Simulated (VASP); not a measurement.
# Vacuum and the quasiparticle gap of a sheet of ZrSe2 (continued)

Wanted: the quasiparticle gap of a sheet of ZrSe2, and how far the repeats disturb it.

Program: VASP 6.6.1. Level of theory: PBE; plane waves and PAW (Zr_sv, Se), in the first sound run; inputs show where later runs differ. Results are calculated unless marked as measured.

Report form: the programs' logs are mostly left out.

**4. Empty bands, box 12 Å**

ALGO = Exact makes the empty bands from the converged ground state in one step. LOPTICS writes the k-derivatives of the orbitals (WAVEDER), which give the long-wavelength limit of the screening.

INCAR

```
SYSTEM = ZrSe2
PREC = Accurate
ENCUT = 370
ISMEAR = 0
SIGMA = 0.01
LREAL = .FALSE.
GGA = PE
NBANDS = 376
LASPH = .TRUE.
ALGO = Exact
NELM = 1
LWAVE = .TRUE.
LCHARG = .FALSE.
LOPTICS = .TRUE.
NEDOS = 1000
CSHIFT = 0.1
```

POSCAR is that of step 3.

KPOINTS is that of step 3.

Run with:

```
$ mpirun -np 8 vasp_std
```

The job ended after 1.7 min (8 MPI ranks; peak memory 4.6 GiB; 14 min of CPU time).

The gap is read on the k-mesh alone, so it is an upper bound where the band edges lie off the mesh.

Numbers from this step:

```
gap on the k-mesh              : 0.9849 eV
least direct gap on the k-mesh : 1.288 eV
```

WAVECAR now holds 376 bands for 24 electrons.

**5. G0W0, box 12 Å, bands in the sums 376**

This step: G0W0 on PBE; plane waves and PAW (Zr_sv_GW, Se_GW) (VASP 6.6.1).

G0W0 keeps orbitals and screening fixed and shifts each of the lowest NBANDSGW levels once.

INCAR

```
SYSTEM = ZrSe2
PREC = Accurate
ENCUT = 370
ISMEAR = 0
SIGMA = 0.01
LREAL = .FALSE.
GGA = PE
NBANDS = 376
LASPH = .TRUE.
ALGO = EVGW0
NELMGW = 1
ENCUTGW = 90
NOMEGA = 48
PRECFOCK = Fast
NBANDSGW = 24
LWAVE = .FALSE.
LCHARG = .FALSE.
```

POSCAR is that of step 4.

KPOINTS is that of step 4.

Run with:

```
$ mpirun -np 8 vasp_std
```

The job ended after 6 min (8 MPI ranks; peak memory 4.8 GiB; 48 min of CPU time).

This step gave:

```yaml
quasiparticle_gap_on_the_mesh: 2.326 eV
smallest_direct_quasiparticle_gap_on_the_mesh: 2.557 eV
gap_of_the_starting_orbitals_on_the_mesh: 0.9849 eV
```

GW takes the gap from 0.985 to 2.326 eV. The sheet keeps a typed, unrelaxed lattice constant, and the Coulomb interaction between its repeats isn't cut. Spin-orbit coupling is left out. The value holds for 376 bands, ENCUTGW = 90 eV and this mesh, and isn't shown to be converged in them. VASP warns that the automatic setting of its frequency mesh failed and advises more k points, so the value is in doubt.

**6. Ground state with more vacuum, box 13.5 Å, height 13.5**

This step: PBE; plane waves and PAW (Zr_sv_GW, Se_GW) (VASP 6.6.1).

The cell is made 13.5 Å high around the same sheet, and the chain is run again; the band count grows with the volume, so that the sums reach the same energy.

INCAR

```
SYSTEM = ZrSe2
PREC = Accurate
ENCUT = 370
EDIFF = 1E-08
NELM = 100
ISMEAR = 0
SIGMA = 0.01
LREAL = .FALSE.
ALGO = Normal
GGA = PE
NBANDS = 18
LASPH = .TRUE.
LORBIT = 11
LWAVE = .TRUE.
LCHARG = .FALSE.
KPAR = 8
```

POSCAR

```
ZrSe2
1.0
    4.3153998800      0.0000000000      0.0000000000
   -2.1576999400      3.7372459236      0.0000000000
    0.0000000000      0.0000000000     13.5000000000
Zr Se
1 2
Direct
    0.0000000000      0.0000000000      0.5000000000
    0.3333333333      0.6666666667      0.5969586874
    0.6666666667      0.3333333333      0.4030413126
```

KPOINTS is that of step 5.

Run with:

```
$ mpirun -np 8 vasp_std
```

The job ended after 13 s (8 MPI ranks; peak memory 2.3 GiB; 97 s of CPU time).

Numbers from this step:

| Item | Value |
| --- | --- |
| Fermi energy | -2.279 eV |
| gap on the k-mesh | 0.9852 eV |

**7. Empty bands, box 13.5 Å, height 13.5**

The empty bands are made again, for the run that follows.

INCAR

```
SYSTEM = ZrSe2
PREC = Accurate
ENCUT = 370
ISMEAR = 0
SIGMA = 0.01
LREAL = .FALSE.
GGA = PE
NBANDS = 424
LASPH = .TRUE.
ALGO = Exact
NELM = 1
LWAVE = .TRUE.
LCHARG = .FALSE.
LOPTICS = .TRUE.
NEDOS = 1000
CSHIFT = 0.1
```

POSCAR is that of step 6.

KPOINTS is that of step 6.

Run with:

```
$ mpirun -np 8 vasp_std
```

Run time: 1.9 min. Hardware: 8 MPI ranks; peak memory 5.1 GiB.

WAVECAR now holds 424 bands for 24 electrons.

**8. G0W0, box 13.5 Å, bands in the sums 424, height 13.5**

This step: G0W0 on PBE; plane waves and PAW (Zr_sv_GW, Se_GW) (VASP 6.6.1).

G0W0 in the taller cell, at the same response cutoff, frequencies and mesh.

INCAR

```
SYSTEM = ZrSe2
PREC = Accurate
ENCUT = 370
ISMEAR = 0
SIGMA = 0.01
LREAL = .FALSE.
GGA = PE
NBANDS = 424
LASPH = .TRUE.
ALGO = EVGW0
NELMGW = 1
ENCUTGW = 90
NOMEGA = 48
PRECFOCK = Fast
NBANDSGW = 24
LWAVE = .FALSE.
LCHARG = .FALSE.
```

POSCAR is that of step 7.

KPOINTS is that of step 7.

Run with:

```
$ mpirun -np 8 vasp_std
```

Run time: 7.9 min. Hardware: 8 MPI ranks; peak memory 5.7 GiB.

The gap is now 2.365 eV, +39 meV against the lowest cell. Of the change against the lowest cell, +0 meV is already in the starting gap. The sheet keeps a typed, unrelaxed lattice constant, and the Coulomb interaction between its repeats isn't cut. Spin-orbit coupling is left out. VASP warns that the automatic setting of its frequency mesh failed and advises more k points, so the value is in doubt.

**9. Ground state with more vacuum, box 15 Å, height 15**

This step: PBE; plane waves and PAW (Zr_sv_GW, Se_GW) (VASP 6.6.1).

The cell is made 15 Å high around the same sheet, and the chain is run again; the band count grows with the volume, so that the sums reach the same energy.

INCAR

```
SYSTEM = ZrSe2
PREC = Accurate
ENCUT = 370
EDIFF = 1E-08
NELM = 100
ISMEAR = 0
SIGMA = 0.01
LREAL = .FALSE.
ALGO = Normal
GGA = PE
NBANDS = 18
LASPH = .TRUE.
LORBIT = 11
LWAVE = .TRUE.
LCHARG = .FALSE.
KPAR = 8
```

POSCAR

```
ZrSe2
1.0
    4.3153998800      0.0000000000      0.0000000000
   -2.1576999400      3.7372459236      0.0000000000
    0.0000000000      0.0000000000     15.0000000000
Zr Se
1 2
Direct
    0.0000000000      0.0000000000      0.5000000000
    0.3333333333      0.6666666667      0.5872628186
    0.6666666667      0.3333333333      0.4127371814
```

KPOINTS is that of step 8.

Run with:

```
$ mpirun -np 8 vasp_std
```

Run time: 16 s. Hardware: 8 MPI ranks; peak memory 2.4 GiB.

**10. Empty bands, box 15 Å, height 15**

INCAR

```
SYSTEM = ZrSe2
PREC = Accurate
ENCUT = 370
ISMEAR = 0
SIGMA = 0.01
LREAL = .FALSE.
GGA = PE
NBANDS = 472
LASPH = .TRUE.
ALGO = Exact
NELM = 1
LWAVE = .TRUE.
LCHARG = .FALSE.
LOPTICS = .TRUE.
NEDOS = 1000
CSHIFT = 0.1
```

POSCAR is that of step 9.

KPOINTS is that of step 9.

Run with:

```
$ mpirun -np 8 vasp_std
```

Elapsed: 3.2 min, on 8 MPI ranks; peak memory 6 GiB.

WAVECAR now holds 472 bands for 24 electrons.

**11. G0W0, box 15 Å, bands in the sums 472, height 15**

This step: G0W0 on PBE; plane waves and PAW (Zr_sv_GW, Se_GW) (VASP 6.6.1).

INCAR

```
SYSTEM = ZrSe2
PREC = Accurate
ENCUT = 370
ISMEAR = 0
SIGMA = 0.01
LREAL = .FALSE.
GGA = PE
NBANDS = 472
LASPH = .TRUE.
ALGO = EVGW0
NELMGW = 1
ENCUTGW = 90
NOMEGA = 48
PRECFOCK = Fast
NBANDSGW = 24
LWAVE = .FALSE.
LCHARG = .FALSE.
```

POSCAR is that of step 10.

KPOINTS is that of step 10.

Run with:

```
$ mpirun -np 8 vasp_std
```

Wall time 9.8 min (8 MPI ranks); peak memory 6.5 GiB; 78 min of CPU time.

The gap is now 2.399 eV, +73 meV against the lowest cell. Of the change against the lowest cell, +0 meV is already in the starting gap. The sheet keeps a typed, unrelaxed lattice constant, and the Coulomb interaction between its repeats isn't cut. Spin-orbit coupling is left out. VASP warns that the automatic setting of its frequency mesh failed and advises more k points, so the value is in doubt.

**12. Ground state with more vacuum, box 19 Å, height 19**

This step: PBE; plane waves and PAW (Zr_sv_GW, Se_GW) (VASP 6.6.1).

The cell is made 19 Å high around the same sheet, and the chain is run again; the band count grows with the volume, so that the sums reach the same energy.

INCAR

```
SYSTEM = ZrSe2
PREC = Accurate
ENCUT = 370
EDIFF = 1E-08
NELM = 100
ISMEAR = 0
SIGMA = 0.01
LREAL = .FALSE.
ALGO = Normal
GGA = PE
NBANDS = 18
LASPH = .TRUE.
LORBIT = 11
LWAVE = .TRUE.
LCHARG = .FALSE.
KPAR = 8
```

POSCAR

```
ZrSe2
1.0
    4.3153998800      0.0000000000      0.0000000000
   -2.1576999400      3.7372459236      0.0000000000
    0.0000000000      0.0000000000     19.0000000000
Zr Se
1 2
Direct
    0.0000000000      0.0000000000      0.5000000000
    0.3333333333      0.6666666667      0.5688916989
    0.6666666667      0.3333333333      0.4311083011
```

KPOINTS is that of step 11.

Run with:

```
$ mpirun -np 8 vasp_std
```

Wall time 23 s (8 MPI ranks); peak memory 2.9 GiB.

**13. Empty bands, box 19 Å, height 19**

INCAR

```
SYSTEM = ZrSe2
PREC = Accurate
ENCUT = 370
ISMEAR = 0
SIGMA = 0.01
LREAL = .FALSE.
GGA = PE
NBANDS = 600
LASPH = .TRUE.
ALGO = Exact
NELM = 1
LWAVE = .TRUE.
LCHARG = .FALSE.
LOPTICS = .TRUE.
NEDOS = 1000
CSHIFT = 0.1
```

POSCAR is that of step 12.

KPOINTS is that of step 12.

Run with:

```
$ mpirun -np 8 vasp_std
```

Wall time 5.3 min (8 MPI ranks); peak memory 8.4 GiB.

WAVECAR now holds 600 bands for 24 electrons.

**14. G0W0, box 19 Å, bands in the sums 600, height 19**

This step: G0W0 on PBE; plane waves and PAW (Zr_sv_GW, Se_GW) (VASP 6.6.1).

INCAR

```
SYSTEM = ZrSe2
PREC = Accurate
ENCUT = 370
ISMEAR = 0
SIGMA = 0.01
LREAL = .FALSE.
GGA = PE
NBANDS = 600
LASPH = .TRUE.
ALGO = EVGW0
NELMGW = 1
ENCUTGW = 90
NOMEGA = 48
PRECFOCK = Fast
NBANDSGW = 24
LWAVE = .FALSE.
LCHARG = .FALSE.
```

POSCAR is that of step 13.

KPOINTS is that of step 13.

Run with:

```
$ mpirun -np 8 vasp_std
```

Run time: 14 min. Hardware: 8 MPI ranks; peak memory 9.4 GiB.

The gap is now 2.471 eV, +145 meV against the lowest cell. Of the change against the lowest cell, +0 meV is already in the starting gap. The sheet keeps a typed, unrelaxed lattice constant, and the Coulomb interaction between its repeats isn't cut. Spin-orbit coupling is left out. VASP warns that the automatic setting of its frequency mesh failed and advises more k points, so the value is in doubt.

**15. Ground state with more vacuum, box 24 Å, height 24**

This step: PBE; plane waves and PAW (Zr_sv_GW, Se_GW) (VASP 6.6.1).

The cell is made 24 Å high around the same sheet, and the chain is run again; the band count grows with the volume, so that the sums reach the same energy.

INCAR

```
SYSTEM = ZrSe2
PREC = Accurate
ENCUT = 370
EDIFF = 1E-08
NELM = 100
ISMEAR = 0
SIGMA = 0.01
LREAL = .FALSE.
ALGO = Normal
GGA = PE
NBANDS = 18
LASPH = .TRUE.
LORBIT = 11
LWAVE = .TRUE.
LCHARG = .FALSE.
KPAR = 8
```

POSCAR

```
ZrSe2
1.0
    4.3153998800      0.0000000000      0.0000000000
   -2.1576999400      3.7372459236      0.0000000000
    0.0000000000      0.0000000000     24.0000000000
Zr Se
1 2
Direct
    0.0000000000      0.0000000000      0.5000000000
    0.3333333333      0.6666666667      0.5545392616
    0.6666666667      0.3333333333      0.4454607384
```

KPOINTS is that of step 14.

Run with:

```
$ mpirun -np 8 vasp_std
```

It took 23 s on 8 MPI ranks; peak memory 3.2 GiB; 2.9 min of CPU time.

**16. Empty bands, box 24 Å, height 24**

INCAR

```
SYSTEM = ZrSe2
PREC = Accurate
ENCUT = 370
ISMEAR = 0
SIGMA = 0.01
LREAL = .FALSE.
GGA = PE
NBANDS = 752
LASPH = .TRUE.
ALGO = Exact
NELM = 1
LWAVE = .TRUE.
LCHARG = .FALSE.
LOPTICS = .TRUE.
NEDOS = 1000
CSHIFT = 0.1
```

POSCAR is that of step 15.

KPOINTS is that of step 15.

Run with:

```
$ mpirun -np 8 vasp_std
```

Elapsed: 11 min, on 8 MPI ranks; peak memory 13 GiB.

WAVECAR now holds 752 bands for 24 electrons.

**17. G0W0, box 24 Å, bands in the sums 752, height 24**

This step: G0W0 on PBE; plane waves and PAW (Zr_sv_GW, Se_GW) (VASP 6.6.1).

INCAR

```
SYSTEM = ZrSe2
PREC = Accurate
ENCUT = 370
ISMEAR = 0
SIGMA = 0.01
LREAL = .FALSE.
GGA = PE
NBANDS = 752
LASPH = .TRUE.
ALGO = EVGW0
NELMGW = 1
ENCUTGW = 90
NOMEGA = 48
PRECFOCK = Fast
NBANDSGW = 24
LWAVE = .FALSE.
LCHARG = .FALSE.
```

POSCAR is that of step 16.

KPOINTS is that of step 16.

Run with:

```
$ mpirun -np 8 vasp_std
```

The job ended after 22 min (8 MPI ranks; peak memory 14 GiB).

The gap is now 2.540 eV, +214 meV against the lowest cell. Of the change against the lowest cell, +0 meV is already in the starting gap. The sheet keeps a typed, unrelaxed lattice constant, and the Coulomb interaction between its repeats isn't cut. Spin-orbit coupling is left out. VASP warns that the automatic setting of its frequency mesh failed and advises more k points, so the value is in doubt.

**18. Summary**

This step: GW series: G0W0 on PBE; plane waves and PAW (VASP 6.6.1).

Derived from the runs above.

Gaps by cell height:

```csv
cell height (Å),bands,Kohn-Sham gap at PBE (eV),quasiparticle gap (eV),direct quasiparticle gap (eV),cost (core minutes)
12,376,0.9849,2.326,2.557,61.88
13.5,424,0.9853,2.365,2.595,78.81
15,472,0.9853,2.399,2.629,103.8
19,600,0.9854,2.471,2.701,154.8
24,752,0.9853,2.54,2.768,258.6
```

**19. What came out**

| Item | Value |
| --- | --- |
| G0W0 on PBE, 376 bands, ENCUTGW 90 eV, NOMEGA 48, mesh 9×9×1 | 0.985 → 2.326 eV |

G0W0 gives a quasiparticle gap of 2.326 eV on the mesh in the lowest cell, 1.34 eV over the PBE gap on the same mesh. On mesh and path the starting valence top lies at (0.121, 0.121) and the conduction bottom at Γ, so the starting gap is indirect. At the starting level the gap on the GW mesh lies within 20 meV of that on the path. From a height of 12 to 24 Å the starting gap changes by +0 meV and the G0W0 gap by +214 meV: the repeated sheets screen one another through the long-range Coulomb interaction, which isn't cut here. A line against one over the height, fitted to all points, misses them by up to 7 meV and gives 2.75 eV at infinite height. Fitted without the tallest cell, the line predicts 2.520 eV for it, against 2.540 eV computed. The in-plane mesh is fixed, and for a sheet its error grows with the height, so the extrapolated value isn't the converged gap of the free sheet. Bands, response cutoff and mesh weren't tested for convergence. Spin-orbit coupling is left out; with Zr and Se in the cell it can split or shift band edges, by an amount that depends on which atoms form them and isn't tested here. The in-plane lattice constant was typed and not relaxed; the sheet is stretched, by 5.8 N/m, and the gaps belong to that strained sheet. VASP warned that the automatic setting of its frequency mesh failed, and advised more k points, in all GW runs. Those values are in doubt. Not tabulated here, as repeats of values shown or as unfit to read for their mesh, reference level or band range: pressures of a box with vacuum or a charge (ground state, ground state with more vacuum, relaxation); gaps (empty bands, relaxation); eps2 curves (empty bands); eps1 curves and static values (empty bands).

**Correction: the frequency grid was too coarse**

The log of the run of step 17 holds a warning that should have been acted on:

```text
|     Automatic setting of frequency mesh for GW failed. Frequency mesh       |
|     properly not suitable for determining QP energies. Consider             |
|     increasing number of kpoints.                                           |
```

With NOMEGA = 48 and the range left to VASP, the grid reaches 156 eV, and near 10 eV its points lie 0.61 eV apart. Its first step, 0.73 eV, is too large beside a starting gap of 0.99 eV. The warning suggests more k points, but the grid itself can be refined on the same mesh. Unless CSHIFT is set, fewer frequencies also mean a wider broadening of the response, and a wide broadening shifts the quasiparticle levels.

The cure is more frequencies, with the end of the grid's dense part (OMEGAMAX) set by hand. CSHIFT is fixed as well, or the broadening would change with every grid. After a fresh ground state and empty bands, the GW step runs with these changes:

```diff
-NOMEGA = 48
+NOMEGA = 384
+MAXMEM = 1400
+OMEGAMAX = 30
+CSHIFT = 0.2
```

MAXMEM only caps each rank's memory. All runs of the test:

| run | NOMEGA | OMEGAMAX (eV) | CSHIFT (eV) | spacing near 10 eV (eV) | grid warning | gap (eV) | wall time |
| --- | --- | --- | --- | --- | --- | --- | --- |
| first run | 48 | default | default | 0.61 | yes | 2.540 | 22 min |
| the same again | 48 | default | default | 0.61 | yes | 2.540 | 14 min |
| test | 192 | 30 | 0.4 | 0.29 | no | 2.232 | 21 min |
| test | 192 | 30 | 0.2 | 0.29 | no | 2.173 | 22 min |
| rerun | 384 | 30 | 0.2 | 0.14 | no | 2.180 | 42 min |
| test | 384 | 30 | 0.1 | 0.14 | no | 2.167 | 33 min |

Doubling the grid from 192 to 384 points moves the gap by 7 meV, and the warning is gone. Halving the broadening from 0.4 to 0.2 eV moves it by 58 meV, and halving it again by 13 meV. That leaves about 0.04 eV of doubt from the frequency integration. Differences are taken before rounding. The first run was on 8 MPI ranks of Intel Xeon 6975P-C (Granite Rapids), shared host. The new runs used another build of VASP 6.6.1, on 16 MPI ranks of AMD EPYC (Zen 4) in a virtual machine, shared host.

Each of these GW runs was repeated in this way:

| run | first gap (eV) | rerun (eV) | change (eV) | NOMEGA | last doubling (eV) | wall time, on various hosts |
| --- | --- | --- | --- | --- | --- | --- |
| G0W0 on PBE, 376 bands, third cell vector 12.000 Å (step 5) | 2.326 | 2.039 | -0.287 | 48 → 384 | +0.007 | 6 min (8 ranks) → 12 min (8 ranks) |
| G0W0 on PBE, 424 bands, third cell vector 13.500 Å (step 8) | 2.365 | 2.062 | -0.303 | 48 → 384 | +0.006 | 7.9 min (8 ranks) → 19 min (8 ranks) |
| G0W0 on PBE, 472 bands, third cell vector 15.000 Å (step 11) | 2.399 | 2.082 | -0.316 | 48 → 384 | +0.006 | 9.8 min (8 ranks) → 15 min (8 ranks) |
| G0W0 on PBE, 600 bands, third cell vector 19.000 Å (step 14) | 2.471 | 2.129 | -0.342 | 48 → 384 | +0.007 | 14 min (8 ranks) → 19 min (30 ranks) |
| G0W0 on PBE, 752 bands, third cell vector 24.000 Å (step 17) | 2.540 | 2.180 | -0.359 | 48 → 384 | +0.007 | 22 min (8 ranks) → 42 min (16 ranks) |

The coarse grids put every gap too high, by 0.29 to 0.36 eV. The reruns' values replace them. The error isn't the same in every run: differences between these gaps change by up to 0.07 eV, so comparisons between the runs should be read from the reruns too. Any other number above that rests on the quasiparticle levels is still that of the coarse grid. The reruns keep the bands, response cutoff and k mesh of the first, so they say nothing about convergence in those.

[Lines on the potential files, build, host, timing and source positions are cut from VASP's logs without a mark.]

[Logs are printed without paths, hosts, clocks, repeated set-up lines and the standing remarks that a program may print on its own settings, such as how far it seeks lower states.]

[Hosts, paths, dates, database ids (printed as entryN), source tags and the programs' standing remarks are cut or masked in the printed files.]

[Pressures printed for these runs are not shown converged in the cutoff: they can be off by several GPa and have the wrong sign.]

[In band tables of VASP the shares of atoms and orbitals are scaled to a sum of 1 inside the atoms' spheres.]
